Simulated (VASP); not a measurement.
Crystal: Be2Al5.

```
Be Al
1.0
     6.41056    0.00000    0.00000
     0.00000    6.41056    0.00000
     0.00000    0.00000    2.68806
Be Al
2 5
Cartesian
  3.2053 0.0000 0.0000
  0.0000 3.2053 0.0000
  5.0686 5.0686 1.3440
  1.3420 1.3420 1.3440
  1.3420 5.0686 1.3440
  5.0686 1.3420 1.3440
  3.2053 3.2053 1.3440
```

The cell was built by a generator and needn't be a form met in nature.

```yaml
Program: VASP 6.6.1
Task: relaxation of cell and atoms
Functional: revPBE
Potentials_or_basis: VASP PAW PBE potentials, release 64 (Be, Al)
Cutoff: 600 eV
k_mesh: 3 × 3 × 7
Occupations: fermi-dirac, width 0.05 eV
Spin: no spin polarisation
```

At the start: pressure 1.4 GPa; volume 15.78 Å³/atom.

**Question.** How do energy, volume and symmetry change on relaxing?

**Answer.** Over 9 steps the energy falls by 3.1 meV/atom and the volume is 16.04 Å³/atom (+1.7 %); space group P4/mmm (No. 123, to 0.05 Å).

The path:
```tsv
step	energy change (eV)	largest force (eV/Å)	pressure (GPa)	volume (Å³)
1	0.0000	0.0454	1.40	110.47
2	-0.0115	0.0327	-0.12	112.68
3	-0.0115	0.0319	-0.21	112.82
4	-0.0155	0.0263	-0.29	112.84
5	-0.0208	0.0014	-0.35	112.85
6	-0.0209	0.0074	-0.35	112.85
7	-0.0209	0.0038	-0.35	112.85
8	-0.0213	0.0044	0.17	112.02
9	-0.0215	0.0042	-0.01	112.31
```

Final structure:
```xyz
7
Lattice="6.3901 0.0000 0.0000 0.0000 6.3901 0.0000 0.0000 0.0000 2.7504" Properties=species:S:1:pos:R:3 pbc="T T T"
Be    3.1951    0.0000    0.0000
Be    0.0000    3.1951    0.0000
Al    5.0584    5.0584    1.3752
Al    1.3318    1.3318    1.3752
Al    1.3318    5.0584    1.3752
Al    5.0584    1.3318    1.3752
Al    3.1951    3.1951    1.3752
```

Caveat: the PAW data sets were made with another functional, which shifts forces and pressure a little.

The revPBE cell relaxation behind this (7 atoms in its input) took 44 s (wall time) on one MPI rank of Intel Xeon 6975P-C (Granite Rapids). Command: `mpirun -np 1 vasp_std > vasp.out`. The host was shared with other jobs, which can slow a run.

Checking the settings:

The output of the VASP run above holds a warning:

```
Your highest band is occupied at some k-points! Unless you are
performing a calculation for an insulator or semiconductor, without
unoccupied bands, you have included TOO FEW BANDS!! Please increase
the parameter NBANDS in file INCAR to ensure that the highest band
is unoccupied at all k-points. It is always recommended to include
a few unoccupied bands to accelerate the convergence of
molecular-dynamics runs (even for insulators or semiconductors),
since the presence of unoccupied bands improves wavefunction
prediction and helps to suppress 'band-crossings'.
```

With 13 bands the highest one wasn't always empty. A run without an empty band can't tell whether further states should be occupied, and if they should, its results are off.

So the calculation was run again with this line in the INCAR, all else as before:

```
NBANDS = 19
```

The warning no longer appears.

|  | first run | second run |
| --- | --- | --- |
| relaxed volume per atom (Å³) | 16.04 | 16.04 |
| relaxed length of the first cell vector (Å) | 6.390 | 6.390 |
| relaxed length of the third cell vector (Å) | 2.750 | 2.750 |

Here the values hardly move, which could only be known by checking.

Both runs used VASP 6.6.1, the later one in a build with local bug fixes. The second took 122 s on one core of an Intel Xeon Platinum 8259CL, on a shared host.
